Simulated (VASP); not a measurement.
# ZrC with r2SCAN + rVV10: from relaxation to properties, part 2 of 7

Wanted: the relaxed cell of ZrC and its properties. The start is a cell from a database of measured crystal structures.

VASP 6.6.1; r2SCAN with rVV10; plane waves and PAW (Zr_sv, C).

So far. Step 2 (Relaxing cell and atoms (r2SCAN + rVV10)): It ends with forces that vanish by symmetry and a pressure of -0.03 GPa. The volume lies -1.5 % from that of the database's start, which holds the thermal and zero-point expansion of its experiment.

The database entry behind the starting cell differs from later determinations by our own check (an axis about 0.7 % long against later determinations), so it need not match the best structure at ambient conditions.

## 3. Second relaxation

A relaxation keeps the plane waves of the cell it began with, so it is repeated from the new cell, on a basis made for it.

File INCAR:

```
SYSTEM = ZrC
PREC = Accurate
ENCUT = 520
EDIFF = 1E-06
NELM = 100
ISMEAR = 0
SIGMA = 0.05
LREAL = .FALSE.
ALGO = Normal
METAGGA = R2SCAN
LUSE_VDW = .TRUE.
IVDW_NL = 2
BPARAM = 11.95
CPARAM = 0.0093
LASPH = .TRUE.
NBANDS = 14
LORBIT = 11
LWAVE = .FALSE.
LCHARG = .FALSE.
KPAR = 2
IBRION = 2
NSW = 60
ISIF = 3
EDIFFG = -0.01
```

File POSCAR:

```
ZrC
1.0
    0.0000000000      2.3531333635      2.3531333635
    2.3531333635      0.0000000000      2.3531333635
    2.3531333635      2.3531333635      0.0000000000
Zr C
1 1
Direct
    0.5000000000      0.5000000000      0.5000000000
    0.0000000000      0.0000000000      0.0000000000
```

File KPOINTS:

```
Automatic mesh
0
Gamma
10 10 10
0 0 0
```

PAW data sets: Zr_sv and C (PBE family, release 64).

Run with:

```bash
$ mpirun -np 2 vasp_std
```

The program printed:

```text
[banner, memory and clock lines left out]
running    2 mpi-ranks, on    1 nodes
 distrk:  each k-point on    1 cores,    2 groups
 distr:  one band on    1 cores,    1 groups

 POSCAR found type information on POSCAR ZrC
 POSCAR found :  2 types and       2 ions
 [... a notice as in an earlier step ...]

 [... a notice as in an earlier step ...]

 LDA part: xc-table for (None), standard interpolation
 POSCAR, INCAR and KPOINTS ok, starting setup
 FFT: planning ... GRIDC
 FFT: planning ... GRID_SOFT
 FFT: planning ... GRID
 WAVECAR not read
 entering main loop
       N       E                     dE             d eps       ncg     rms          rms(c)
Total rVV10 correction in eV:      0.2325529    16.0595469
Total rVV10 correction in eV:      0.2325529    16.0595469
DAV:   1     0.837052735968E+02    0.83705E+02   -0.89203E+03  1316   0.119E+03
DAV:   2    -0.362445421209E+02   -0.11995E+03   -0.11255E+03  1652   0.311E+02
DAV:   3    -0.439859680446E+02   -0.77414E+01   -0.76573E+01  2344   0.630E+01
DAV:   4    -0.441051847640E+02   -0.11922E+00   -0.11916E+00  1490   0.653E+00
DAV:   5    -0.441063069138E+02   -0.11221E-02   -0.11221E-02  1814   0.555E-01    0.216E+01
Total rVV10 correction in eV:      0.2394909    16.0595469
Total rVV10 correction in eV:      0.2394909    16.0595469
DAV:   6    -0.343391983948E+02    0.97671E+01   -0.77024E+00  1722   0.264E+01    0.596E+00
Total rVV10 correction in eV:      0.2363163    16.0595469
Total rVV10 correction in eV:      0.2363163    16.0595469
DAV:   7    -0.344628212686E+02   -0.12362E+00   -0.30431E-01  1382   0.473E+00    0.423E+00
Total rVV10 correction in eV:      0.2337694    16.0595469
Total rVV10 correction in eV:      0.2337694    16.0595469
DAV:   8    -0.344897486770E+02   -0.26927E-01   -0.12119E-01  1496   0.344E+00    0.199E+00
Total rVV10 correction in eV:      0.2344390    16.0595469
Total rVV10 correction in eV:      0.2344390    16.0595469
DAV:   9    -0.344866422004E+02    0.31065E-02   -0.12496E-02  1612   0.111E+00    0.622E-01
Total rVV10 correction in eV:      0.2350039    16.0595469
Total rVV10 correction in eV:      0.2350039    16.0595469
DAV:  10    -0.344866599629E+02   -0.17762E-04   -0.15745E-03  1672   0.428E-01    0.166E-01
Total rVV10 correction in eV:      0.2353503    16.0595469
Total rVV10 correction in eV:      0.2353503    16.0595469
DAV:  11    -0.344867163060E+02   -0.56343E-04   -0.34643E-04  1862   0.175E-01    0.430E-02
Total rVV10 correction in eV:      0.2353533    16.0595469
Total rVV10 correction in eV:      0.2353533    16.0595469
DAV:  12    -0.344867077888E+02    0.85172E-05   -0.10348E-05  1544   0.362E-02    0.295E-02
Total rVV10 correction in eV:      0.2353736    16.0595469
Total rVV10 correction in eV:      0.2353736    16.0595469
DAV:  13    -0.344867054659E+02    0.23229E-05   -0.93899E-06  1472   0.345E-02    0.347E-03
Total rVV10 correction in eV:      0.2353730    16.0595469
Total rVV10 correction in eV:      0.2353730    16.0595469
DAV:  14    -0.344867057520E+02   -0.28613E-06   -0.50875E-07   778   0.748E-03
Total rVV10 correction in eV:      0.2353755    16.0595469
Total rVV10 correction in eV:      0.2353755    16.0595469
Total rVV10 correction in eV:      0.2353762    16.0595469
Total rVV10 correction in eV:      0.2353762    16.0595469
   1 F= -.34486706E+02 E0= -.34486533E+02  d E =-.344867E+02
 curvature:   0.00 expect dE= 0.000E+00 dE for cont linesearch  0.000E+00
 trial: gam= 0.00000 g(F)=  0.301E-59 g(S)=  0.658E-06 ort = 0.000E+00 (trialstep = 0.100E+01)
 search vector abs. value=  0.658E-06
 reached required accuracy - stopping structural energy minimisation
```

Wall time 78 s (2 MPI ranks of AMD EPYC 7R43, shared host); peak memory 0.47 GiB.

Parts of OUTCAR (step 3):

```text
  LATTYP: Found a face centered cubic cell.
 ALAT       =     4.7062667270

The static configuration has the point symmetry O_h .

 Found     47 irreducible k-points:

   ENCUT  =  520.0 eV  38.22 Ry    6.18 a.u.   6.19  6.19  6.19*2*pi/ulx,y,z

   NELECT =      16.0000    total number of electrons

 E-fermi :   9.6029

 k-point     1 :       0.0000    0.0000    0.0000
  band No.  band energies     occupation
      1     -40.2165      2.00000
      2     -17.2234      2.00000
      3     -17.2234      2.00000
      4     -17.2234      2.00000
      5      -2.4329      2.00000
      6      10.5226      0.00000
      7      10.5226      0.00000
      8      10.5226      0.00000
      9      10.9038      0.00000
     10      10.9038      0.00000
    ...

 k-point     2 :       0.1000    0.0000    0.0000
  band No.  band energies     occupation
    ...
      4     -17.2308      2.00000
      5      -2.2021      2.00000
      6       9.2392      2.00000
      7       9.4998      1.99643
      8       9.4998      1.99643
      9      11.2672      0.00000
     10      11.2672      0.00000
     11      11.6789      0.00000
     12      13.7038      0.00000
     13      13.7038      0.00000
    ...

  Total       -0.0030163     -0.0030163     -0.0030163     -0.0000000      0.0000000     -0.0000000
  in kB       -0.1854464     -0.1854464     -0.1854464     -0.0000000      0.0000000     -0.0000000
  external PRESSURE =      -0.1854464 kB  Pullay stress =       0.0000000 kB

  energy-cutoff  :      520.00
  volume of cell :       26.06
      direct lattice vectors                 reciprocal lattice vectors
     0.000000000  2.353133364  2.353133364    -0.212482645  0.212482645  0.212482645
     2.353133364  0.000000000  2.353133364     0.212482645 -0.212482645  0.212482645
     2.353133364  2.353133364  0.000000000     0.212482645  0.212482645 -0.212482645

 POSITION                                       TOTAL-FORCE (eV/Angst)
 -----------------------------------------------------------------------------------
      2.35313      2.35313      2.35313        -0.000000      0.000000     -0.000000
      0.00000      0.00000      0.00000         0.000000     -0.000000      0.000000
 -----------------------------------------------------------------------------------
    total drift:                                0.000000      0.000000      0.000000

  FREE ENERGIE OF THE ION-ELECTRON SYSTEM (eV)
  ---------------------------------------------------
  free  energy   TOTEN  =       -34.4867057520 eV

  energy  without entropy=      -34.4863603976  energy(sigma->0) =      -34.48653307

[... 6 parts as in an earlier step ...]

[... 6 further parts left out ...]
```

CONTCAR:

```
ZrC
   1.00000000000000
     0.0000000000000000    2.3531333635000000    2.3531333635000000
     2.3531333635000000    0.0000000000000000    2.3531333635000000
     2.3531333635000000    2.3531333635000000    0.0000000000000000
  Zr              C
     1     1
Direct
     0.5000000000000000    0.5000000000000000    0.5000000000000000
     0.0000000000000000    0.0000000000000000    0.0000000000000000
```

Little changed from the start: no atom moved by 0.005 Å and no cell edge by 0.1 %.

Numbers from this step:

- pressure: -0.01854 GPa
- SCF cycles over all ionic steps: 14

It ends with forces that vanish by symmetry and a pressure of -0.02 GPa. The volume moved by under 0.01 %: the run met its threshold at the first step.

## 4. Density, ELF and potential (r2SCAN + rVV10)

A single point on the relaxed cell gives a clean self-consistent state, with density, ELF and potential written out.

Changes to INCAR since step 3:

```diff
@@ -18,7 +18,5 @@
 LWAVE = .FALSE.
-LCHARG = .FALSE.
-KPAR = 2
-IBRION = 2
-NSW = 60
-ISIF = 3
-EDIFFG = -0.01
+LCHARG = .TRUE.
+ISIF = 2
+LELF = .TRUE.
+LVHAR = .TRUE.
```

POSCAR is that of step 3.

KPOINTS is that of step 3.

Run with:

```bash
$ mpirun -np 2 vasp_std
```

The program printed:

```text
[banner, memory and clock lines left out]
running    2 mpi-ranks, on    1 nodes
 distrk:  each k-point on    2 cores,    1 groups
 distr:  one band on    1 cores,    2 groups

 POSCAR found type information on POSCAR ZrC
 POSCAR found :  2 types and       2 ions
 [... a notice as in an earlier step ...]

 [... a notice as in an earlier step ...]

 LDA part: xc-table for (None), standard interpolation
 POSCAR, INCAR and KPOINTS ok, starting setup
 FFT: planning ... GRIDC
 FFT: planning ... GRID_SOFT
 FFT: planning ... GRID
 WAVECAR not read
 entering main loop
       N       E                     dE             d eps       ncg     rms          rms(c)
Total rVV10 correction in eV:      0.2325529    16.0595469
DAV:   1     0.837052735967E+02    0.83705E+02   -0.89203E+03  1316   0.119E+03
DAV:   2    -0.362445421210E+02   -0.11995E+03   -0.11255E+03  1652   0.311E+02
[... 3 cycles as in an earlier step ...]
Total rVV10 correction in eV:      0.2394909    16.0595469
DAV:   6    -0.343391983959E+02    0.97671E+01   -0.77024E+00  1722   0.264E+01    0.596E+00
Total rVV10 correction in eV:      0.2363163    16.0595469
DAV:   7    -0.344628212687E+02   -0.12362E+00   -0.30431E-01  1382   0.473E+00    0.423E+00
Total rVV10 correction in eV:      0.2337694    16.0595469
DAV:   8    -0.344897486771E+02   -0.26927E-01   -0.12119E-01  1496   0.344E+00    0.199E+00
Total rVV10 correction in eV:      0.2344390    16.0595469
DAV:   9    -0.344866422005E+02    0.31065E-02   -0.12496E-02  1612   0.111E+00    0.622E-01
Total rVV10 correction in eV:      0.2350039    16.0595469
[... 1 cycle as in an earlier step ...]
Total rVV10 correction in eV:      0.2353503    16.0595469
[... 1 cycle as in an earlier step ...]
Total rVV10 correction in eV:      0.2353533    16.0595469
[... 1 cycle as in an earlier step ...]
Total rVV10 correction in eV:      0.2353736    16.0595469
DAV:  13    -0.344867054658E+02    0.23230E-05   -0.93899E-06  1472   0.345E-02    0.347E-03
Total rVV10 correction in eV:      0.2353730    16.0595469
DAV:  14    -0.344867057520E+02   -0.28618E-06   -0.50875E-07   778   0.748E-03
Total rVV10 correction in eV:      0.2353755    16.0595469
Total rVV10 correction in eV:      0.2353762    16.0595469
   1 F= -.34486706E+02 E0= -.34486533E+02  d E =-.345354E-03
```

Run time: 67 s. Hardware: 2 MPI ranks; peak memory 0.35 GiB.

OUTCAR, selected parts (step 4):

```text
The static configuration has the point symmetry O_h .

 Found     47 irreducible k-points:

   NELECT =      16.0000    total number of electrons

 E-fermi :   9.6029

  Total       -0.0030163     -0.0030163     -0.0030163      0.0000000      0.0000000      0.0000000
  in kB       -0.1854462     -0.1854462     -0.1854462      0.0000000      0.0000000      0.0000000
  external PRESSURE =      -0.1854462 kB  Pullay stress =       0.0000000 kB

[... 19 parts as in an earlier step ...]
```

This step gave:

```yaml
scf_cycles: 14
```

Valence electrons inside each PAW sphere by angular momentum. Sphere charges, by row:

```
atom  s (e)  p (e)  d (e)  tot (e)
 Zr1  2.171  6.046  1.573     9.79
  C2  0.894  1.483      0    2.377
```

ELF in the ac plane of the conventional cell at fractional y = 0.000, with atoms of Zr and C within 0.2 Å of it. It is the smooth field of the valence electrons, not physical close to the nuclei.

Ten even steps from '_' (0.12) to '@' (0.80), each cell a mean:
```
::%%@@----@@@@@@@@##..**@@==
@@@@%%--..**@@@@%%--__**@@@@
##**++..__..--==::____==****
::..____..--------::..____..
##++..__++%%@@@@@@##::__--##
@@@@++..**@@%%**@@@@--::%%@@
%%@@##::##@@::__**@@--==@@@@
@@@@##..**@@==::%%@@----@@@@
@@%%--__**@@@@@@@@%%--..**@@
==::____==****##**++..__..--
----::..____..::..____..----
@@@@##::__--####++..__++%%@@
**@@@@--::%%@@@@@@++..**@@%%
__**@@--==@@@@%%@@##::##@@::
```
Columns run along a (4.7 Å), rows up along c (4.7 Å), edges of the conventional cell, whose origin can differ from the input's. Atoms in or near the plane, at fractional coordinates: Zr at (0.50, 0.00), Zr at (0.00, 0.50), C at (0.00, 0.00), C at (0.50, 0.50).

Electrostatic potential energy in the ac plane of the conventional cell at fractional y = 0.000, with atoms of Zr and C within 0.2 Å of it. With pseudopotentials it is smooth inside the atoms' cores, unlike the true potential.

Values in eV, 14 rows by 14 columns, each cell a mean:
```
-35 -36  -5  -3 -22 -51 -66 -68 -61 -37  -9  -2 -18 -42
-24  -9  -1  -1 -11 -34 -51 -54 -44 -22  -4   0  -3 -18
 -3  -1   0   0  -2 -11 -22 -24 -17  -6  -1   1   0  -2
-10  -6  -2   0   0  -1  -3  -4  -2   0   0  -1  -4  -9
-40 -31 -13  -2   0  -1  -5  -7  -3   0   0  -6 -22 -37
-64 -54 -31  -6  -1  -9 -36 -41 -23  -3  -2 -17 -44 -61
-68 -64 -40 -10  -3 -24 -35 -15 -41  -7  -4 -24 -54 -68
-68 -61 -37  -9  -2 -18 -42 -35 -36  -5  -3 -22 -51 -66
-54 -44 -22  -4   0  -3 -18 -24  -9  -1  -1 -11 -34 -51
-24 -17  -6  -1   1   0  -2  -3  -1   0   0  -2 -11 -22
 -4  -2   0   0  -1  -4  -9 -10  -6  -2   0   0  -1  -3
 -7  -3   0   0  -6 -22 -37 -40 -31 -13  -2   0  -1  -5
-41 -23  -3  -2 -17 -44 -61 -64 -54 -31  -6  -1  -9 -36
-15 -41  -7  -4 -24 -54 -68 -68 -64 -40 -10  -3 -24 -35
```
Columns run along a (4.7 Å; values clipped at the 3rd and 97th percentile), rows up along c (4.7 Å), edges of the conventional cell, whose origin can differ from the input's. Atoms in or near the plane, at fractional coordinates: Zr at (0.50, 0.00), Zr at (0.00, 0.50), C at (0.00, 0.00), C at (0.50, 0.50).

Valence density in the ac plane of the conventional cell at fractional y = 0.000, with atoms of Zr and C within 0.2 Å of it. It is the smooth field of the valence electrons, not physical close to the nuclei.

Ten even steps from '_' (0.2 e/Å³) to '@' (5.5 e/Å³), each cell a mean:
```
::::..__..==%%@@**::____..::
....______..==++--________..
____________....____________
____________________________
::..________....__________::
##++..____..::::..______--**
@@##::____..::::::..__..++@@
@@**::____..::::::..__..==%%
++--________......______..==
..________________________..
____________________________
..__________::::..________..
::..______--**##++..____..::
::::..__..++@@@@##::____..::
```
Columns run along a (4.7 Å), rows up along c (4.7 Å), edges of the conventional cell, whose origin can differ from the input's. Atoms in or near the plane, at fractional coordinates: Zr at (0.50, 0.00), Zr at (0.00, 0.50), C at (0.00, 0.00), C at (0.50, 0.50).

In this run the pressure is -0.02 GPa, small enough to go on.

[end of part 2 of 7]

[Lines on the potential files, build, host, timing and source positions are cut from VASP's logs without a mark.]

[Logs are printed without paths, hosts, clocks, repeated set-up lines and the standing remarks that a program may print on its own settings, such as how far it seeks lower states.]

[Hosts, paths, dates, database ids (printed as entryN), source tags and the programs' standing remarks are cut or masked in the printed files.]
